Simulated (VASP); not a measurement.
# GW on GaN, part 3 of 6

Aim: the quasiparticle gap of GaN, and what it costs to get it. The cell is of the zinc-blende type, one of the forms listed for this formula. The start is a computed cell from the Materials Project.

VASP 6.6.1, plane waves and PAW; the level of theory is named at each step.

So far, gap on the k-mesh (eV): step 3 (empty bands, functional PBE) 1.72.

### Step 4. evGW0 (continued)

Level of this step: evGW0 on PBE; plane waves and PAW (Ga_d_GW, N_GW) (VASP).

Parts of OUTCAR (step 4):

```text
The static configuration has the point symmetry T_d .

 Found     16 irreducible k-points:

   k-points           NKPTS =     16   k-points in BZ     NKDIM =    216   number of bands    NBANDS=    152

   NELECT =      18.0000    total number of electrons

 E-fermi :   5.9591

 QP shifts <psi_nk| G(iteration)W_0 |psi_nk>: iteration 1
 for sc-GW calculations column KS-energies equals QP-energies in previous step
 and V_xc(KS)=  KS-energies - (<T + V_ion + V_H > + <T+V_H+V_ion>^1  + <V_x>^1)
 k-point   1 :       0.0000    0.0000    0.0000
  band No.  KS-energies  QP-energies   sigma(KS)   V_xc(KS)     V^pw_x(r,r')   Z            occupation Imag(sigma)
    ...
      6      -8.0769     -10.9269     -25.6984     -21.8074     -35.1863       0.7325       2.0000       0.1696
      7       5.0978       4.4159     -18.6260     -17.7320     -21.3412       0.7628       2.0000       0.0684
      8       5.0978       4.4159     -18.6260     -17.7320     -21.3412       0.7628       2.0000       0.0684
      9       5.0978       4.4159     -18.6260     -17.7320     -21.3412       0.7628       2.0000       0.0684
     10       6.8203       7.3057     -12.7506     -13.3584      -9.0917       0.7986       0.0000      -0.0791
     11      15.3897      16.0109     -10.6469     -11.4287      -5.3700       0.7945       0.0000      -0.1296
     12      15.3897      16.0109     -10.6469     -11.4287      -5.3700       0.7945       0.0000      -0.1296
     13      15.3897      16.0109     -10.6469     -11.4287      -5.3700       0.7945       0.0000      -0.1296
    ...

 k-point   2 :       0.1667    0.0000    0.0000
  band No.  KS-energies  QP-energies   sigma(KS)   V_xc(KS)     V^pw_x(r,r')   Z            occupation Imag(sigma)
    ...
      6      -8.0783     -10.9238     -25.6913     -21.8023     -35.1818       0.7317       2.0000       0.1707
      7       2.8139       1.9714     -16.9923     -15.8781     -19.9341       0.7561       2.0000       0.0849
      8       4.8276       4.1146     -18.3929     -17.4564     -21.1554       0.7613       2.0000       0.0701
      9       4.8276       4.1146     -18.3929     -17.4564     -21.1554       0.7613       2.0000       0.0701
     10       8.4316       8.9985     -13.4729     -14.1932      -9.6526       0.7870       0.0000      -0.0793
     11      14.3525      15.0289     -11.1700     -12.0273      -5.9627       0.7890       0.0000      -0.1264
     12      15.7452      16.3858     -10.8403     -11.6524      -5.4469       0.7888       0.0000      -0.1451
     13      15.7452      16.3858     -10.8403     -11.6524      -5.4469       0.7888       0.0000      -0.1451
    ...

 k-point   3 :       0.3333    0.0000    0.0000
  band No.  KS-energies  QP-energies   sigma(KS)   V_xc(KS)     V^pw_x(r,r')   Z            occupation Imag(sigma)
    ...
      6      -7.5924      -9.9343     -23.1017     -19.8728     -31.8725       0.7253       2.0000       0.3914
      7      -0.2621      -1.2939     -15.7765     -14.3659     -19.7106       0.7315       2.0000       0.1730
      8       4.3496       3.5861     -18.0348     -17.0297     -20.8861       0.7597       2.0000       0.0732
      9       4.3496       3.5861     -18.0348     -17.0297     -20.8861       0.7597       2.0000       0.0732
     10       9.5607      10.2003     -12.2702     -13.0758      -7.8799       0.7940       0.0000      -0.0889
     11      13.7371      14.4728     -12.6375     -13.6038      -7.2436       0.7614       0.0000      -0.1475
     12      15.7162      16.3088     -10.7864     -11.5369      -5.4669       0.7895       0.0000      -0.1557
     13      15.7162      16.3088     -10.7864     -11.5369      -5.4669       0.7895       0.0000      -0.1557
    ...

 QP shifts <psi_nk| G(iteration)W_0 |psi_nk>: iteration 2
 k-point   1 :       0.0000    0.0000    0.0000
  band No. old QP-enery  QP-energies   sigma(KS)   T+V_ion+V_H  V^pw_x(r,r')   Z            occupation Imag(sigma)
    ...
      6     -10.9269     -11.6569     -25.6585      13.7305     -35.1863       0.7291       2.0000       0.1713
      7       4.4159       4.2749     -18.5978      22.8298     -21.3412       0.7669       2.0000       0.0669
      8       4.4159       4.2749     -18.5978      22.8298     -21.3412       0.7669       2.0000       0.0669
      9       4.4159       4.2749     -18.5978      22.8298     -21.3412       0.7669       2.0000       0.0669
     10       7.3057       7.3420     -12.8278      20.1787      -9.0917       0.8032       0.0000      -0.0797
     11      16.0109      16.1168     -10.6743      26.8184      -5.3700       0.7949       0.0000      -0.1292
     12      16.0109      16.1168     -10.6743      26.8184      -5.3700       0.7949       0.0000      -0.1292
     13      16.0109      16.1168     -10.6743      26.8184      -5.3700       0.7949       0.0000      -0.1292
    ...

 QP shifts <psi_nk| G(iteration)W_0 |psi_nk>: iteration 3
 k-point   1 :       0.0000    0.0000    0.0000
  band No. old QP-enery  QP-energies   sigma(KS)   T+V_ion+V_H  V^pw_x(r,r')   Z            occupation Imag(sigma)
    ...
      6     -11.6569     -11.8458     -25.6468      13.7305     -35.1863       0.7282       2.0000       0.1721
      7       4.2749       4.2435     -18.5958      22.8298     -21.3412       0.7683       2.0000       0.0664
      8       4.2749       4.2435     -18.5958      22.8298     -21.3412       0.7683       2.0000       0.0664
      9       4.2749       4.2435     -18.5958      22.8298     -21.3412       0.7683       2.0000       0.0664
     10       7.3420       7.3406     -12.8385      20.1787      -9.0917       0.8037       0.0000      -0.0812
     11      16.1168      16.1347     -10.6791      26.8184      -5.3700       0.7959       0.0000      -0.1292
     12      16.1168      16.1347     -10.6791      26.8184      -5.3700       0.7959       0.0000      -0.1292
     13      16.1168      16.1347     -10.6791      26.8184      -5.3700       0.7959       0.0000      -0.1292
    ...

 QP shifts <psi_nk| G(iteration)W_0 |psi_nk>: iteration 4
 k-point   1 :       0.0000    0.0000    0.0000
  band No. old QP-enery  QP-energies   sigma(KS)   T+V_ion+V_H  V^pw_x(r,r')   Z            occupation Imag(sigma)
    ...
      6     -11.8458     -11.8943     -25.6429      13.7305     -35.1863       0.7281       2.0000       0.1725
      7       4.2435       4.2361     -18.5960      22.8298     -21.3412       0.7685       2.0000       0.0663
      8       4.2435       4.2361     -18.5960      22.8298     -21.3412       0.7685       2.0000       0.0663
      9       4.2435       4.2361     -18.5960      22.8298     -21.3412       0.7685       2.0000       0.0663
     10       7.3406       7.3386     -12.8406      20.1787      -9.0917       0.8035       0.0000      -0.0815
     11      16.1347      16.1374     -10.6803      26.8184      -5.3700       0.7959       0.0000      -0.1292
     12      16.1347      16.1374     -10.6803      26.8184      -5.3700       0.7959       0.0000      -0.1292
     13      16.1347      16.1374     -10.6803      26.8184      -5.3700       0.7959       0.0000      -0.1292
    ...

[... 7 parts as in an earlier step ...]

[... 26 further parts left out ...]
```

This step gave:

```
quasiparticle gap on the mesh                 : 3.102 eV
smallest direct quasiparticle gap on the mesh : 3.102 eV
gap of the starting orbitals on the mesh      : 1.722 eV
```

QP gap by iteration, by row:

```
iteration  gap (eV)  direct gap (eV)
        1      2.89             2.89
        2     3.067            3.067
        3     3.097            3.097
        4     3.103            3.103
```

GW takes the gap from 1.722 to 3.102 eV. The last pass still moved it by +5 meV. Spin-orbit coupling is left out. The value holds for 152 bands, ENCUTGW = 200 eV and this mesh, and isn't shown to be converged in them.

Measured cost of this study's runs, whether or not they are used above (VASP, GaN, 2 atoms, k-mesh 6×6×6, cutoff 450 eV), all on 8 MPI ranks of AMD EPYC 7R43 (Zen 3), shared host:

| run | level | bands | screening cutoff | wall time |
| --- | --- | --- | --- | --- |
| SCF and bands | PBE | – | – | 6.4 s |
| empty bands | PBE | – | – | 3.8 s |
| ALGO = EVGW0 | PBE | 152 | 200 eV | 11 min |
| ALGO = QPGW0 | PBE | 152 | 200 eV | 31 min |
| SCF | PBE | – | – | 2.4 s |
| SCF | HSE06 | – | – | 2.3 min |
| empty bands | HSE06 | – | – | 11 min |
| G0W0 | HSE06 | 152 | 200 eV | 3 min |

Each time is that of one step. Some steps read the files of earlier runs, which need not all be listed here.

### Correction: the frequency grid was too coarse

VASP gave no warning about it, but the frequency grid of the run of evGW0 on PBE for GaN with 152 bands and a gap of 3.102 eV is coarse. With NOMEGA = 48 and the range left to VASP, the grid reaches 223 eV, and near 10 eV its points lie 0.63 eV apart. A coarse grid also brings a wide broadening, because the default CSHIFT goes as OMEGAMAX/NOMEGA, and that shifts the quasiparticle levels.

The rerun takes more frequencies, sets the end of the grid's dense part (OMEGAMAX), and fixes CSHIFT so that grid and broadening can be tested one at a time. After a fresh ground state and empty bands, the GW step runs with these changes:

```diff
-NOMEGA = 48
+NOMEGA = 384
+KPAR = 2
+MAXMEM = 1400
+OMEGAMAX = 30
+CSHIFT = 0.2
```

MAXMEM only caps each rank's memory and KPAR shares the k points among the ranks. Started by `mpirun -np 16 vasp_std`, it gives these band edges in OUTCAR:

```text
 k-point   1 :       0.0000    0.0000    0.0000
  band No. old QP-enery  QP-energies   sigma(KS)   T+V_ion+V_H  V^pw_x(r,r')   Z            occupation Imag(sigma)
    ...
      9       4.2587       4.2509     -18.5814      22.8299     -21.3413       0.7638       2.0000       0.0055
     10       7.3242       7.3222     -12.8571      20.1788      -9.0917       0.7973       0.0000      -0.0550
```

The series that tests it:

| run | NOMEGA | OMEGAMAX (eV) | CSHIFT (eV) | spacing near 10 eV (eV) | gap (eV) | wall time |
| --- | --- | --- | --- | --- | --- | --- |
| first run | 48 | default | default | 0.63 | 3.102 | 11 min |
| the same again | 48 | default | default | 0.63 | 3.102 | 7.1 min |
| test | 192 | 30 | 0.4 | 0.30 | 3.091 | 7.7 min |
| test | 192 | 30 | 0.2 | 0.30 | 3.071 | 7.9 min |
| rerun | 384 | 30 | 0.2 | 0.15 | 3.071 | 11 min |

Doubling the grid from 192 to 384 points moves the gap by 1 meV. Halving the broadening from 0.4 to 0.2 eV moves it by 20 meV. The rerun is thus converged in the frequency integration to about 0.02 eV. Differences are taken before rounding. The first run was on 8 MPI ranks of AMD EPYC 7R43 (Zen 3), shared host. The new runs used another build of VASP 6.6.1, on 16 MPI ranks of AMD EPYC (Zen 3) in a virtual machine, shared host.

The quasiparticle gap on this mesh is 3.07 eV, not 3.10 eV: the first grid put it 0.03 eV (1 %) too high. The GW correction to the starting gap is +1.35 eV in place of +1.38 eV. Any other number above that rests on the quasiparticle levels is still that of the coarse grid. The reruns keep the bands, response cutoff and k mesh of the first, so they say nothing about convergence in those.

[end of part 3 of 6]

[Lines on the potential files, build, host, timing and source positions are cut from VASP's logs without a mark.]

[Logs are printed without paths, hosts, clocks, repeated set-up lines and the standing remarks that a program may print on its own settings, such as how far it seeks lower states.]

[Hosts, paths, dates, database ids (printed as entryN), source tags and the programs' standing remarks are cut or masked in the printed files.]

[Pressures printed for these runs are not shown converged in the cutoff: they can be off by several GPa and have the wrong sign.]
